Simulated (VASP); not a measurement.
A run of VASP 6.6.1 is set up as follows.

File INCAR:

```
SYSTEM = C
  PREC = Accurate
  ENCUT = 200
  EDIFF = 1E-8
  ISMEAR = 0
  SIGMA = 0.02
  LREAL = .False.
  LASPH = .True.
  NELM = 100
  ALGO = Normal
  ISIF = 2
  LWAVE = .False.
  LCHARG = .False.
  GGA = PE
  LEPSILON = .True.
  IBRION = 8
  NSW = 1
```

File KPOINTS:

```
regular mesh
0
Gamma
  14 14 14
  0 0 0
```

Contents of POSCAR:

```
C                                       
1.0
   -0.0000000000      1.6678857050      1.6678857050
    1.6678857050     -0.0000000000      1.6678857050
    1.6678857050      1.6678857050      0.0000000000
  C             
     2
Direct
     0.0000000000000000    0.0000000000000000    0.0000000000000000
     0.2500000000000000    0.2500000000000000    0.2500000000000000
```

Potentials or basis: VASP PAW PBE potentials, recommended.

Run with:

```console
$ cat potpaw_PBE.64/C/POTCAR > POTCAR
$ mpirun -np 1 vasp_std > vasp.out
```

**Question.** What does it give for the electronic dielectric tensor (diagonal)?

**Answer.** 5.74.

**Question.** What does it give for the Born charges (mean of the diagonal)?

**Answer.** C +0.00 e.

**Question.** Estimate the band gap on the k mesh.

**Answer.** 4.24 eV, indirect (least direct gap 6.32 eV).

Born effective charge tensors (e):
atom 1, C
```
0.00 0.00 0.00
0.00 0.00 0.00
0.00 0.00 0.00
```
atom 2, C
```
0.00 0.00 0.00
0.00 0.00 0.00
0.00 0.00 0.00
```

A k mesh can miss the band edges. Expect the measured gap to be larger: semilocal functionals such as PBE lack the derivative discontinuity.

Timing: the VASP run behind this (2 atoms in its input) needed 12 s on one MPI rank of Intel Xeon 6975P-C (Granite Rapids). The host was shared with other jobs, which can slow a run.

A closer look at the VASP input:

There is a fault in the input of the VASP run above. ENCUT = 200 eV lies below the default cutoff (ENMAX) of the C potential. An incomplete basis shows most in the stress, where it acts as a false pressure (Pulay stress), and so also in a relaxed cell. The usual choice for stresses is about 1.3 times the largest ENMAX.

So the calculation was run again with this line in the INCAR, all else as before:

```
ENCUT = 520
```

|  | first run | second run |
| --- | --- | --- |
| gap on the k mesh (eV) | 4.24 | 4.60 |
| electronic dielectric constant, mean of the diagonal | 5.74 | 5.61 |
| highest mode of the calculated cell (cm⁻¹) | 1411 | 1578 |

With the change the highest mode rises by 167 cm⁻¹ (12 %) and the gap rises by 0.36 eV. As far as this setting goes, the second run's values are the better ones. The other settings and the input cell are as before, and weren't tested.

Both runs used VASP 6.6.1, the later one in a build with local bug fixes that don't change this comparison. The second took 49 s on one core of an Intel Xeon Platinum 8375C, on a shared host.
